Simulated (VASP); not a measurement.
# PbO (F-43m) in VASP: G0W0 quasiparticle levels with PBE

Aim: the G0W0 quasiparticle levels of PbO with PBE.

All numbers are computed with VASP 6.6.1; they aren't measurements. Logs are shortened: lines on timing, memory, paths and dates and some standing lists are left out, and cuts for length are marked.

## Step 1: The cell of the first run

The structure is cubic, space group F-43m (No. 216). Conventional cell: a = 5.598 Å, b = 5.598 Å, c = 5.598 Å, α = 90.00°, β = 90.00°, γ = 90.00°. Pb (site symmetry -43m) has 4 O at 2.42 Å within 3.2 Å. O (site symmetry -43m) has 4 Pb at 2.42 Å within 3.2 Å.

## Step 2: G0W0 quasiparticle levels, PBE

POSCAR

```
PbO
1.0
    0.0000000000      2.7987768025      2.7987768025
    2.7987768025      0.0000000000      2.7987768025
    2.7987768025      2.7987768025      0.0000000000
Pb O
1 1
Direct
    0.0000000000      0.0000000000      0.0000000000
    0.2500000000      0.2500000000      0.2500000000
```

INCAR.step1

```
SYSTEM = PbO
PREC = Accurate ; ENCUT = 500
EDIFF = 1E-8 ; ISMEAR = 0
SIGMA = 0.01 ; LREAL = .False.
LASPH = .True. ; NELM = 100
ALGO = Normal ; LWAVE = .True.
LCHARG = .False. ; GGA = PE
```

INCAR.step2

```
SYSTEM = PbO
PREC = Accurate ; ENCUT = 500
EDIFF = 1E-8 ; ISMEAR = 0
SIGMA = 0.01 ; LREAL = .False.
LASPH = .True. ; NELM = 1
ALGO = Exact ; LWAVE = .True.
LCHARG = .False. ; GGA = PE
NBANDS = 69 ; LOPTICS = .True.
ISTART = 1
```

INCAR.step3

```
SYSTEM = PbO
PREC = Accurate ; ENCUT = 500
EDIFF = 1E-8 ; ISMEAR = 0
SIGMA = 0.01 ; LREAL = .False.
LASPH = .True. ; ALGO = EVGW0
LWAVE = .False. ; LCHARG = .False.
GGA = PE ; NELMGW = 1
NBANDS = 69 ; ENCUTGW = 150.0
NOMEGA = 48 ; PRECFOCK = Fast
ISTART = 1 ; NBANDSGW = 19
```

KPOINTS

```
regular mesh
0
Gamma
  8 8 8
  0 0 0
```

Potentials or basis: VASP PAW PBE potentials, release 64 (Pb_d_GW, O_GW).

Command:

```sh
> cat potpaw_PBE.64/Pb_d_GW/POTCAR potpaw_PBE.64/O_GW/POTCAR > POTCAR
> cp INCAR.step1 INCAR
> mpirun -np 1 vasp_std > vasp.out
> cp INCAR.step2 INCAR
> mpirun -np 1 vasp_std > vasp.out
> cp INCAR.step3 INCAR
> mpirun -np 1 vasp_std > vasp.out
```

OUTCAR:

```text
SYSTEM = PbO
   PREC = Accurate
   ENCUT = 500
   EDIFF = 1E-8
   ISMEAR = 0
   LREAL = .False.
   LASPH = .True.
   GGA = PE
   NELMGW = 1
   ENCUTGW = 150.0
   PRECFOCK = Fast
   ISTART = 1

 ion  position               nearest neighbor table
   1  0.000  0.000  0.000-   2 2.42   2 2.42   2 2.42   2 2.42
   2  0.250  0.250  0.250-   1 2.42   1 2.42   1 2.42   1 2.42

  LATTYP: Found a face centered cubic cell.
 ALAT       =     5.5975536050

  Lattice vectors:

 A1 = (   0.0000000000,   2.7987768025,   2.7987768025)
 A2 = (   2.7987768025,   0.0000000000,   2.7987768025)
 A3 = (   2.7987768025,   2.7987768025,   0.0000000000)

Analysis of symmetry for initial positions (statically):
=====================================================================
 Subroutine PRICEL returns:
 Original cell was already a primitive cell.

 Routine SETGRP: Setting up the symmetry group for a
 face centered cubic supercell.

 Subroutine GETGRP returns: Found 24 space group operations
 (whereof 24 operations were pure point group operations)
 out of a pool of 48 trial point group operations.

The static configuration has the point symmetry T_d .

Analysis of symmetry for dynamics (positions and initial velocities):
=====================================================================
 Subroutine PRICEL returns:
 Original cell was already a primitive cell.

 Routine SETGRP: Setting up the symmetry group for a
 face centered cubic supercell.

 Subroutine GETGRP returns: Found 24 space group operations
 (whereof 24 operations were pure point group operations)
 out of a pool of 48 trial point group operations.

The dynamic configuration has the point symmetry T_d .

 Subroutine INISYM returns: Found 24 space group operations
 (whereof 24 operations are pure point group operations),
 and found     1 'primitive' translations

----------------------------------------------------------------------------------------

                                     Primitive cell

  volume of cell :      43.8465

  direct lattice vectors                    reciprocal lattice vectors
     0.000000000  2.798776802  2.798776802    -0.178649473  0.178649473  0.178649473
     2.798776802  0.000000000  2.798776802     0.178649473 -0.178649473  0.178649473
     2.798776802  2.798776802  0.000000000     0.178649473  0.178649473 -0.178649473

  length of vectors
     3.958068112  3.958068112  3.958068112     0.309429963  0.309429963  0.309429963

  position of ions in fractional coordinates (direct lattice)
     0.000000000  0.000000000  0.000000000
     0.250000000  0.250000000  0.250000000

  ion indices of the primitive-cell ions
   primitive index   ion index
                 1           1
                 2           2

----------------------------------------------------------------------------------------

 KPOINTS: regular mesh

Automatic generation of k-mesh.
 Grid dimensions read from file:
 generate k-points for:    8    8    8

 Generating k-lattice:

  Cartesian coordinates                     Fractional coordinates (reciprocal lattice)
    -0.022331184  0.022331184  0.022331184     0.125000000  0.000000000  0.000000000
     0.022331184 -0.022331184  0.022331184     0.000000000  0.125000000  0.000000000
     0.022331184  0.022331184 -0.022331184     0.000000000  0.000000000  0.125000000

  Length of vectors
     0.038678745  0.038678745  0.038678745

  Shift w.r.t. Gamma in fractional coordinates (k-lattice)
     0.000000000  0.000000000  0.000000000

 Subroutine IBZKPT returns following result:
 ===========================================

 Found     29 irreducible k-points:

 Following reciprocal coordinates:
            Coordinates               Weight
  0.000000  0.000000  0.000000      1.000000
  0.125000  0.000000  0.000000      8.000000
  0.250000  0.000000  0.000000      8.000000
  0.375000  0.000000  0.000000      8.000000
  0.500000  0.000000  0.000000      4.000000
  0.125000  0.125000  0.000000      6.000000
[... 16 lines left out ...]
  0.500000  0.250000  0.125000     48.000000
 -0.375000  0.250000  0.125000     24.000000
 [... further k-points ...]
   k-points           NKPTS =     29   k-points in BZ     NKDIM =    512   number of bands    NBANDS=     69
   number of dos      NEDOS =    301   number of ions     NIONS =      2
   total plane-waves  NPLWV =  27000
   dimension x,y,z NGX =    30 NGY =   30 NGZ =   30
   dimension x,y,z NGXF=    60 NGYF=   60 NGZF=   60
   ions per type =               1   1
   NGX,Y,Z   is equivalent  to a cutoff of  12.60, 12.60, 12.60 a.u.
   NGXF,Y,Z  is equivalent  to a cutoff of  25.20, 25.20, 25.20 a.u.
 SYSTEM =  PbO
   PREC   = accura    normal or accurate (medium, high low for compatibility)
   ISTART =      1    job   : 0-new  1-cont  2-samecut
   ICHARG =      0    charge: 1-file 2-atom 10-const
   ISPIN  =      1    spin polarized calculation?
   LNONCOLLINEAR =      F non collinear calculations
   LSORBIT =      F    spin-orbit coupling
   LASPH  =      T    aspherical Exc in radial PAW
   ENCUT  =  500.0 eV  36.75 Ry    6.06 a.u.   7.22  7.22  7.22*2*pi/ulx,y,z
   NELM   =     60;   NELMIN=  2; NELMDL=  0     # of ELM steps
   EDIFF  = 0.1E-07   stopping-criterion for ELM
   LREAL  =      F    real-space projection
   EDIFFG = 0.1E-06   stopping-criterion for IOM
   NSW    =      0    number of steps for IOM
   IBRION =     -1    ionic relax: 0-MD 1-quasi-New 2-CG
   NFREE  =      0    steps in history (QN), initial steepest desc. (CG)
   ISIF   =      0    stress and relaxation
   ISYM   =      3    0-nonsym 1-usesym 2-fastsym
   POTIM  = 0.5000    time-step for ionic-motion
   TEBEG  =    0.0;   TEEND  =   0.0 temperature during run
   PSTRESS=    0.0 pullay stress
   NELECT =      22.0000    total number of electrons
   NUPDOWN=      -1.0000    fix difference up-down
   EMIN   =  10.00;   EMAX   =-10.00  energy-range for DOS
   EFERMI =   0.00;   METHOD = LEGACY
   ISMEAR =     0;   SIGMA  =   0.01  broadening in eV -4-tet -1-fermi 0-gaus
   EFERMI_NEDOS =   21; number of points for ismear=-14 and -15
   IALGO  =     38    algorithm
   IMIX   =      4    mixing-type and parameters
     AMIX     =   0.40;   BMIX     =  1.00
     AMIX_MAG =   1.60;   BMIX_MAG =  1.00
  volume/ion in A,a.u.               =      21.92       147.95
  Fermi-wavevector in a.u.,A,eV,Ry     =   1.300881  2.458308 23.025010  1.692291
  Thomas-Fermi vector in A             =   2.432051
   LORBIT       =      0    0 simple, 1 ext, 2 COOP (PROOUT), +10 PAW based schemes
   GGA     = PE    functional components
   LHFCALC =     T    Hartree Fock is set to
   PRECFOCK=fast      Normal, Fast or Accurate (Low or Medium for compatibility)
   ENCUT4O =  -1.0   cutoff for four orbital integrals eV
   NKREDX  =     1    reduce k-point grid by
   NKREDY  =     1    reduce k-point grid by
   NKREDZ  =     1    reduce k-point grid by
   AEXX    =    1.0000 exact exchange contribution
   HFSCREEN=    0.0000 screening length (either q_TF or 0.3 A-1)
   HFSCREENC=   0.0000 screening length for correlation (either q_TF or 0.3 A-1)
   ENCUTFOCK=  -1.0 apply spherical cutoff to Coloumb kernel
   IVDW    =     0    specifies the selected vdW correction
   LEPSILON=     F    determine dielectric tensor
   LRPA    =     F    only Hartree local field effects (RPA)
   LRPAFORCE           =     F    calculate RPA forces
   ENCUTGW             = 150.0    cutoff for response function in eV
   ENCUTGWSOFT         = 120.0    soft cutoff for Coulomb kernel in GW response function in eV
   ENCUTLF             =  -1.0    cutoff for local field effects
   NELMGW              =     1    number of iterations in solving QP/BSE equation
   NELMHF              =     1    number of iterations in the inner HF iteration
   NKREDLFX            =     1    NKREDLFY  =   1   NKREDLFZ  =   1
 non-spin polarized calculation
 Gauss-broadening in eV      SIGMA  =   0.01
  energy-cutoff  :      500.00
  volume of cell :       43.85
 maximum number of plane-waves:      1139
 NGX is ok and might be reduce to    30
  NGX = 18; NGY = 18; NGZ = 18
   NGX = 15   NGY = 15   NGZ = 15
 maximum number of plane-waves:       190
 NGX is ok and might be reduce to    18

 QP shifts <psi_nk| G(iteration)W_0 |psi_nk>: iteration 1
 for sc-GW calculations column KS-energies equals QP-energies in previous step
 and V_xc(KS)=  KS-energies - (<T + V_ion + V_H > + <T+V_H+V_ion>^1  + <V_x>^1)

 k-point   1 :       0.0000    0.0000    0.0000
  band No.  KS-energies  QP-energies   sigma(KS)   V_xc(KS)     V^pw_x(r,r')   Z            occupation Imag(sigma)

      1    -136.6837    -164.5105     -29.3202       5.4440     -36.1636       0.8004       2.0000       1.1200
      2     -15.4285     -17.4020     -21.0390     -18.4314     -29.7661       0.7569       2.0000       2.8638
      3     -14.1013     -23.2344     -20.9894      -9.9236     -25.3099       0.8253       2.0000       1.0768
      4     -14.1013     -23.2344     -20.9894      -9.9236     -25.3099       0.8253       2.0000       1.0768
      5     -14.1013     -23.2344     -20.9894      -9.9236     -25.3099       0.8253       2.0000       1.0768
      6     -14.0025     -23.1815     -21.0258      -9.8563     -25.2578       0.8218       2.0000       0.9911
[... 11 lines left out ...]
     18      14.3877      15.0044      -6.4531      -7.1539      -2.3730       0.8800       0.0000      -1.0596
     19      15.8676      16.5046      -5.3670      -6.0862      -1.4172       0.8857       0.0000      -1.0359

 k-point   2 :       0.1250    0.0000    0.0000
  band No.  KS-energies  QP-energies   sigma(KS)   V_xc(KS)     V^pw_x(r,r')   Z            occupation Imag(sigma)

      1    -136.6836    -164.4821     -29.3202       5.4446     -36.1635       0.7996       2.0000       1.1200
      2     -15.4473     -17.7523     -21.0906     -18.0530     -29.6361       0.7588       2.0000       2.7817
      3     -14.0919     -23.2286     -20.9972      -9.9227     -25.3149       0.8250       2.0000       1.0732
      4     -14.0919     -23.2286     -20.9972      -9.9227     -25.3149       0.8250       2.0000       1.0732
      5     -14.0083     -22.7241     -21.0167     -10.3840     -25.5273       0.8197       2.0000       1.1466
      6     -14.0021     -23.1765     -21.0254      -9.8563     -25.2586       0.8214       2.0000       0.9921
[... 11 lines left out ...]
     18      14.0199      14.5615      -6.5738      -7.1908      -2.5712       0.8779       0.0000      -0.9896
     19      17.3291      18.1861      -7.8300      -8.8052      -3.5891       0.8788       0.0000      -1.1830
[... 465 lines left out ...]
      2     -15.5556     -19.1768     -21.2713     -16.5513     -29.1076       0.7672       2.0000       2.4645
      3     -14.0627     -23.2060     -20.9898      -9.8872     -25.2750       0.8235       2.0000       1.0421
      4     -14.0355     -23.1915     -21.0238      -9.8992     -25.3072       0.8230       2.0000       1.0389
      5     -14.0017     -23.1726     -21.0359      -9.8756     -25.2971       0.8217       2.0000       1.0124
      6     -13.9713     -23.1546     -21.0651      -9.8742     -25.3146       0.8206       2.0000       1.0005
[... 11 lines left out ...]
     18      16.7176      17.6666      -7.5888      -8.6655      -3.4381       0.8815       0.0000      -1.1575
     19      18.1471      19.3530      -7.8172      -9.1904      -3.5966       0.8782       0.0000      -1.1645

 k-point  24 :      -0.3750    0.2500    0.1250
  band No.  KS-energies  QP-energies   sigma(KS)   V_xc(KS)     V^pw_x(r,r')   Z            occupation Imag(sigma)

      1    -136.6837    -164.4955     -29.3203       5.4442     -36.1636       0.8000       2.0000       1.1200
      2     -15.5688     -19.3021     -21.2839     -16.4249     -29.0621       0.7683       2.0000       2.4390
      3     -14.0667     -23.2117     -20.9825      -9.8834     -25.2661       0.8239       2.0000       1.0418
      4     -14.0339     -23.1901     -21.0236      -9.8956     -25.3039       0.8228       2.0000       1.0359
      5     -13.9918     -23.1685     -21.0382      -9.8667     -25.2921       0.8214       2.0000       1.0051
      6     -13.9683     -23.1552     -21.0769      -9.8821     -25.3335       0.8206       2.0000       1.0058
[... 11 lines left out ...]
     18      16.7345      17.7805      -7.7598      -8.9509      -3.6387       0.8782       0.0000      -1.1180
     19      18.0031      19.2586      -7.9200      -9.3558      -3.6580       0.8744       0.0000      -1.1586

 [... further k-points ...]
```

It took 2 h on 1 thread of AMD EPYC 7R13, shared host; peak memory 1.4 GiB.

Results:

```
Quasiparticle gap                                   : 1.06 eV
Least direct quasiparticle gap                      : 1.41 eV
Band gap of the starting levels on the mesh         : 0.43 eV
Least direct gap of the starting levels on the mesh : 0.61 eV
```

Caveat: screening cutoff and mesh are small and nothing is extrapolated, so the quasiparticle values aren't converged; the structure was generated, so it needn't be the stable form of PbO; spin-orbit coupling is left out, which moves the levels of the heavy elements.

Checking the settings:

There is a warning in the output of the VASP run above:

```
Automatic setting of frequency mesh for GW failed. Frequency mesh
properly not suitable for determining QP energies. Consider
increasing number of kpoints.
```

The frequency grid, with NOMEGA = 48 and OMEGAMAX left to VASP, is too coarse for a Kohn–Sham gap of 0.43 eV. The warning speaks of k-points, but it appears when OMEGAMAX/NOMEGA is more than about half the Kohn–Sham gap, and a denser frequency grid ends it on the same k mesh.

The run was repeated with these lines in the INCAR, and nothing else changed:

```
NOMEGA = 160
OMEGAMAX = 30
```

The warning no longer appears. A third run, with NOMEGA = 256, tests whether that is enough.

|  | first run | second run | third run |
| --- | --- | --- | --- |
| quasiparticle gap (eV) | 1.06 | 0.29 | 0.26 |
| least direct quasiparticle gap (eV) | 1.41 | 0.62 | 0.59 |

The coarse grid made the gap 0.77 eV wider than the second run's. Refining further moves it by only 0.03 eV, so about 0.26 eV is the value to keep from these settings. The k mesh, the bands and the response cutoff are unchanged, so this says nothing about their convergence.

All runs used VASP 6.6.1, the later ones in a build with local bug fixes that don't change this comparison. The second took 42 min on one core of an Intel Xeon 6975P-C, on a shared host.
